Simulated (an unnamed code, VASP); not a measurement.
# Two plane-wave programs on SiGe3

Contents of INCAR:

```
  PREC = Accurate
  ENCUT = 600
  EDIFF = 1E-6
  ISMEAR = 0
  SIGMA = 0.1
  LREAL = F
  LASPH = T
  NELM = 100
  ALGO = Normal
  ISIF = 3
  LWAVE = F
  LCHARG = F
  GGA = PE
  IBRION = 2
  NSW = 100
  EDIFFG = -0.01
```

The input KPOINTS:

```
regular mesh
0
Gamma
  18 18 4
```

File POSCAR:

```
SiGe3
1.0
    2.7868706913      0.0000000000      0.0000000000
   -1.3934353457      2.4135008158      0.0000000000
    0.0000000000      0.0000000000     11.1291573283
Si Ge
1 3
Direct
    0.0000000000      0.0000000000      0.5000000000
    0.0000000000      0.0000000000      0.7392527212
    0.0000000000      0.0000000000      0.0000000000
    0.0000000000      0.0000000000      0.2607472788
```

Input for the unnamed code:

```yaml
crystal:
  lattice:
    - [2.7868706913, 0.0, 0.0]
    - [-1.3934353457, 2.4135008158, 0.0]
    - [0.0, 0.0, 11.1291573283]
  atoms:
    - { symbol: Si, position: [0.0, 0.0, 0.5] }
    - { symbol: Ge, position: [0.0, 0.0, 0.7392527212] }
    - { symbol: Ge, position: [0.0, 0.0, 0.0] }
    - { symbol: Ge, position: [0.0, 0.0, 0.2607472788] }
basis:
  ecutwfc: 420
kpoints:
  mp_grid: { grid: [18, 18, 4] }
hamiltonian:
  xc: pbe
scf:
  occupations: { method: gaussian, width: 0.1 }
output:
  forces: true
  stress: true
  eigenvalues: true
  write_density: true
  write_potential: true
  elf: true
  volumetric_format: npy
relax:
  adjacent_minimum: "off"
  f_tol: 0.01
  max_steps: 80
  cell: { stress_tol: 0.05 }
```

Alike in both runs: task relaxation of cell and atoms; functional PBE; k mesh 18 × 18 × 4; occupations gaussian, width 0.1 eV; no spin polarisation.

```csv
,VASP,unnamed code
version,VASP 6.6.1,unnamed code
potentials or method,"VASP PAW PBE potentials, release 64 (Si, Ge_d), cutoff 600 eV","scalar-relativistic, plane waves, PAW"
valence electrons in the cell,46,46
```

|  | VASP | unnamed code | unnamed code less VASP |
| --- | --- | --- | --- |
| gap on the k mesh at the Fermi level, each at its own relaxed structure (eV) | none | none | - |
| relaxed volume (Å³/atom) | 18.27 | 18.27 | -0.007 |
| relaxed cell length with the largest relative difference (Å) | 2.830 | 2.829 | -0.0005 |

A gap of «none» marks a metal or a gap that the smearing closes.

Noted on VASP's run: too few bands were computed for a metal, which may touch its energy and stress.

Cost of the runs:

|  | unnamed code | VASP |
| --- | --- | --- |
| wall time | 176 s | not given |
| run on | 1 thread | 1 core |
| processor | Intel Xeon at 2.5 GHz (Skylake/Cascade Lake) | Intel Xeon Platinum 8259CL (Skylake/Cascade Lake) |
| launch command | `dft run input.yaml --threads 1 --pin off --max-ram 2560MiB --backend cpu --events-out ev --progress --plain --runs-dir out` | `mpirun -np 1 vasp_std > vasp.out` |

Each time is that of a single run on a shared host, so it is rough. The unnamed code's time covers its whole relaxation, of 6 steps. The unnamed code was a development build.

Follow-up:

There is a warning in the output of the VASP run above:

```
Your highest band is occupied at some k-points! Unless you are
performing a calculation for an insulator or semiconductor, without
unoccupied bands, you have included TOO FEW BANDS!! Please increase
the parameter NBANDS in file INCAR to ensure that the highest band
is unoccupied at all k-points. It is always recommended to include
a few unoccupied bands to accelerate the convergence of
molecular-dynamics runs (even for insulators or semiconductors),
since the presence of unoccupied bands improves wavefunction
prediction and helps to suppress 'band-crossings'.
```

With 27 bands the highest one wasn't always empty. A run without an empty band can't tell whether further states should be occupied, and if they should, its results are off.

The run was repeated with this line in the INCAR, and nothing else changed:

```
NBANDS = 38
```

The warning no longer appears.

|  | first run | second run |
| --- | --- | --- |
| relaxed volume per atom (Å³) | 18.27 | 18.29 |
| relaxed length of the first cell vector (Å) | 2.830 | 2.830 |

Here the values hardly move, which could only be known by checking.

Both runs used VASP 6.6.1, the later one in a build with local bug fixes.
